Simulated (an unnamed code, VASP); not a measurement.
**Cross-check of SnSe2 between VASP and the unnamed code**

Wanted: the spread between two codes on one cell, functional and k mesh. The cell is taken from a series of runs on this material, whose earlier steps may have relaxed, scaled, displaced or heated it; both programs get it as it stands.

Method: plane waves, with VASP 6.6.1 beside it; PBE, in the unnamed code.

## (1) Set-up

The cell holds 3 atoms: 1 Sn and 2 Se. Its edges and angles: a = 3.718 Å, b = 3.775 Å, c = 30.460 Å, α = 90.0°, β = 90.0°, γ = 119.5°. Vacuum lies along c.

As a file:

```cif
data_structure
_symmetry_space_group_name_H-M 'P 1'
_symmetry_Int_Tables_number 1
_cell_length_a 3.7183
_cell_length_b 3.7754
_cell_length_c 30.4600
_cell_angle_alpha 90.000
_cell_angle_beta 90.000
_cell_angle_gamma 119.501
_cell_volume 372.16
loop_
_atom_site_label
_atom_site_type_symbol
_atom_site_fract_x
_atom_site_fract_y
_atom_site_fract_z
_atom_site_occupancy
Sn1 Sn 0.33418 0.66836 0.32830 1
Se2 Se 0.66624 0.33248 0.38511 1
Se3 Se 0.66624 0.33248 0.27149 1
```

## (2) the unnamed code: zone-centre phonons, PBE, pair 1

The unnamed code runs on its PAW soft_1 files.

Second derivatives magnify differences that forces hide, and they need a tight electronic threshold.

Contents of input.yaml:

```yaml
crystal:
  lattice:
    - [3.7183109932, 0.0, 0.0]
    - [-1.8591554966, 3.2858691626, 0.0]
    - [0.0, 0.0, 30.46]
  atoms:
    - { symbol: Sn, position: [0.3341824926, 0.6683649851, 0.3282994091] }
    - { symbol: Se, position: [0.666242087, 0.3324841741, 0.3851125614] }
    - { symbol: Se, position: [0.666242087, 0.3324841741, 0.2714862568] }
  periodic: [true, true, false]
kpoints:
  mp_grid: { grid: [12, 12, 1] }
hamiltonian:
  xc: pbe
  pseudopotentials: { kind: paw, paw: { folder: soft_1 } }
scf:
  occupations: { method: gaussian, width: 0.1 }
output:
  eigenvalues: true
phonons:
  method: dfpt
```

Run with:

```console
dft run input.yaml --threads 4 --pin off --max-ram 16384MiB --backend cpu --events-out ev --progress --plain --runs-dir out
```

Numbers of over 12 decimals in the logs are rounded to 6 here.

The program printed:

```text
Warning: crystal.symmetry: narrowed to the stabiliser of the run's FFT grids — unitary ops 4 → 2. A phonons.method: dfpt run fills in the rows of the dynamical matrix that it does not solve by its symmetry operations, which is exact only for operations that map its FFT grids onto themselves: filled in by any other, the frequencies could depend on the order in which like atoms are typed, or, by more than the grids' own error, on where the crystal sits among the grids' points. Excluded: 2 operations. The run can therefore solve more perturbations, solve them on more k-points, or both, and cost more. [rest of the remark cut]
Engine: dft, aarch64-unknown-linux-gnu
Pseudopotentials: kind: paw
Pseudopotential: Sn, paw, valence charge 14, recommended cutoff 420 eV (normal), soft_1/Sn.paw
Pseudopotential: Se, paw, valence charge 16, recommended cutoff 420 eV (normal), soft_1/Se.paw
Functional definition: PBE
  parameter kappa = 0.804
  parameter beta = 0.066725
  exchange = pbe_x(kappa = kappa, mu = beta*pi^2/3)
  correlation = pbe_c(beta = beta)
Crystal: 3 atoms, lattice volume = 372.157 Å³
Basis set: ecut = 420 eV, 7309 PW (Γ), exchange–correlation on 54×54×432 points (8 copies of the dense FFT grid, shifted against one another)
Bands: 28, of which v1, the nominal top of the filled ones, is band 23 counted from 1 (22 counted from 0)
Symmetry: 4 space group operations
k-points: 43 of 144 (irreducible under 2 space group operations, time reversal used)
Non-local potential: Sn, projectors of the file, l = 0: 2, l = 1: 2, l = 2: 2, l = 3: 1
Non-local potential: Se, projectors of the file, l = 0: 2, l = 1: 2, l = 2: 3, l = 3: 1
PAW form: soft (Blöchl's): semilocal exchange-correlation on the pseudo side does not see the compensation charge
PAW one-centre angular grid: Sn, 590 points (default); XC on 64 Gauss nodes
PAW one-centre angular grid: Se, 590 points (default); XC on 64 Gauss nodes
Initial density: superposition of atomic densities (neutral atoms: chi_scale 0, normalization atom)
Initial wavefunctions: pseudopotential atomic-orbital guess
Functional: x = pbe(κ = 0.804, μ = 0.219515), c = pbe(β = 0.066725)
iter 1 solved again at ethr=2.90e-3 eV; its pass at ethr=3.10e-3 eV (dr2=1.33e0 eV) is discarded
SCF iter   1: F=—  HF=-16963.060335 eV  |F-HF|=—  |Δ(HF+E_count)|=         —  Δρ=1.42e-2  dr2=1.35e0  ethr=2.90e-3  ⟨swp⟩=1.1  Hψ=9375  notcnv=0
preconditioner: auto → Resta (q_TF=auto, 1.926 Å⁻¹)  ε∞=1.6  [insulator: Δε(μ)=0.251 eV  Ē_g=9.624 eV  σ=0.100 eV  W_gap=0.92  n_scr=24 (ndim 8)  ℏωp=7.7 eV  f_vac=0.761  D(μ)=0.06/eV (n_scr^D=0)  ε∞_Penn≈1.6  vacuum switching on, ρ_ref=6.7e-3 e/Å³]
SCF iter   2: F=—  HF=-16962.724123 eV  |F-HF|=—  |Δ(HF+E_count)|=   3.36e-1  Δρ=6.07e-3  dr2=2.15e-1  ethr=2.90e-3  ⟨swp⟩=4.1  Hψ=2287  notcnv=0
preconditioner: auto → LDOS  [metal: Δε(μ)=0.056 eV  Ē_g=9.359 eV  σ=0.100 eV  W_gap=0.29  n_scr=24 (ndim 8)  ℏωp=7.7 eV  f_vac=0.763  D(μ)=0.82/eV (n_scr^D=6)  β→1.0]
SCF iter   3: F=—  HF=-16962.701154 eV  |F-HF|=—  |Δ(HF+E_count)|=   2.30e-2  Δρ=2.65e-3  dr2=8.35e-2  ethr=4.68e-4  ⟨swp⟩=4.1  Hψ=3181  notcnv=0  defer=33
SCF iter   4: F=—  HF=-16962.685177 eV  |F-HF|=—  |Δ(HF+E_count)|=   1.60e-2  Δρ=6.97e-4  dr2=4.03e-3  ethr=1.82e-4  ⟨swp⟩=3.1  Hψ=1859  notcnv=0  defer=33
SCF iter   5: F=—  HF=-16962.684613 eV  |F-HF|=—  |Δ(HF+E_count)|=   5.64e-4  Δρ=1.48e-4  dr2=5.08e-5  ethr=8.77e-6  ⟨swp⟩=3.1  Hψ=1940  notcnv=0  defer=33
SCF iter   6: F=—  HF=-16962.684638 eV  |F-HF|=—  |Δ(HF+E_count)|=   2.43e-5  Δρ=4.91e-5  dr2=7.14e-6  ethr=1.11e-7  ⟨swp⟩=3.2  Hψ=2554  notcnv=0  defer=33
SCF iter   7: F=—  HF=-16962.684646 eV  |F-HF|=—  |Δ(HF+E_count)|=   8.18e-6  Δρ=6.53e-6  dr2=1.07e-7  ethr=1.55e-8  ⟨swp⟩=3.9  Hψ=2541  notcnv=0  defer=33
SCF iter   8: F=—  HF=-16962.684686 eV  |F-HF|=—  |Δ(HF+E_count)|=   3.97e-5  Δρ=1.48e-6  dr2=5.93e-9  ethr=2.33e-10  ⟨swp⟩=3.8  Hψ=2798  notcnv=0  defer=33
SCF iter   9: F=—  HF=-16962.684686 eV  |F-HF|=—  |Δ(HF+E_count)|=   1.86e-8  Δρ=3.44e-7  dr2=5.30e-10  ethr=1.29e-11  ⟨swp⟩=3.0  Hψ=2081  notcnv=0  defer=33
SCF iter  10: F=—  HF=-16962.684686 eV  |F-HF|=—  |Δ(HF+E_count)|=  1.38e-10  Δρ=8.70e-8  dr2=3.20e-11  ethr=1.15e-12  ⟨swp⟩=3.0  Hψ=2148  notcnv=0  defer=33
SCF iter  11: F=-16962.684686 eV  HF=-16962.684686 eV  |F-HF|=7.64e-11  |Δ(HF+E_count)|=  1.49e-10  Δρ=2.01e-8  dr2=1.25e-12  ethr=1.00e-12  ⟨swp⟩=18.9  Hψ=8282  notcnv=0
SCF 1 converged in 11 iterations: F = -16962.684686 eV  dr2 = 1.25e-12
  greatest PAW one-centre occupation: 1.000 electrons in one spin orbital (limit 2), on the Se atom at site 1 (counted from 0), in its partial waves of l = 2
DFPT response loops at Γ: preconditioner auto → none (partly filled bands, converged f_vac=0.765); β = 0.50; Broyden in place of MSR1
SCF converged after 11 iterations
Free energy (F): -16962.684686 eV
Harris-Foulkes:  -16962.684686 eV  (|F-HF|=7.64e-11)
Internal energy: -16962.680993 eV  (E = F + TS)
E sigma→0 (E₀):  -16962.682840 eV
Entropy (-TS):   -0.003692 eV (-1.231 meV/atom)
Fermi energy:    -5.557360 eV
--- Per-component energies (eV) ---
  E_band       = -1502.779795
  E_kinetic    = 388.653967
  E_local      = -98318.478116  (includes V_loc(G=0)·N_el)
  E_nonlocal   = -563.610110
  E_hartree    = 48976.329245
  E_xc         = -294.603269
  E_vxc        = -259.128251  (∫ρ·V_xc dr)
  E_paw        = -8631.523950  (= ΣΔE_a)
  E_vpaw       = -702.875255  (= ΣTr[D̂ρ^β])
  E_aug_tail   = -0.000442  (compensation charges beyond the density's cutoff)
  E_ewald      = 41480.551682
  E_smearing   = -0.003692  (= −TS)
  E_closure    = 0.000000  (closes the sum)
  Σ components = -16962.684686   (vs F -16962.684686, Δ=0.00e0)
--- Band table (eV; the first three rows and the last of 43) ---
  k-point 0: bands = [... 19 lower, -6.4214, -6.2863, -5.6189, -5.5111, -5.0134, -1.9522 (-1.9522°), -1.4886 (-1.4886°), -1.3148, ... 1 higher]
  k-point 1: bands = [... 19 lower, -7.0930, -6.4187, -6.0352, -5.5647, -4.5357, -1.7928 (-1.7928°), -1.5421 (-1.5421°), -1.1701, ... 1 higher]
  k-point 2: bands = [... 19 lower, -7.5424, -6.7406, -6.7041, -5.7046, -4.1636, -2.2713, -0.8639 (-0.8639°), -0.8595, ... 1 higher]
  k-point 42: bands = [... 19 lower, -9.2771, -9.0719, -7.3775, -6.1456, -4.7059, -2.8184, -0.7040, -0.1632, ... 1 higher]
  ° read free of the cell's end (the report's vacuum.weakly_bound_levels)
--- Phonons (Γ-DFPT): 9 representative perturbations + reference, on 43 of 144 k-points (Σ response iterations 31) ---
  ASR residual: 1.281e-4 → 0.000e0 eV/Å²; symmetrization residual: 1.287e-5 eV/Å²
  The last average, over the group as it would stand without the narrowing to the FFT grids, took up to 3.088e-6 eV/Å² of the zone centre's force constants
  ASR residual per site (eV/Å²): 1.28e-4 2.93e-5 2.67e-5
  Γ frequencies (cm⁻¹): -82.16 -78.95 0.00 0.00 0.00 132.09 134.69 198.48 231.56
  non-analytic LO–TO correction: not included (Born effective charges unavailable; polar crystals: no LO–TO splitting at Γ)
```

The job ended after 2.2 min (4 threads of Arm Neoverse V1, shared host; peak memory 1.8 GiB).

In the SCF lines HF is the Harris–Foulkes energy and dr2 the Hartree energy of the density residual, in eV; the loop may stop once dr2 is under the threshold and the program's other checks hold. Hψ counts applications of the Hamiltonian.

(Continued in part 2 of 3.)

[Lines on the potential files, build, host, timing and source positions are cut from VASP's logs without a mark.]

[Logs are printed without paths, hosts, clocks, repeated set-up lines and the standing remarks that a program may print on its own settings, such as how far it seeks lower states.]

[Hosts, paths, dates, database ids (printed as entryN), source tags and the programs' standing remarks are cut or masked in the printed files.]

[VASP runs that did not converge can be left out without a line of their own.]
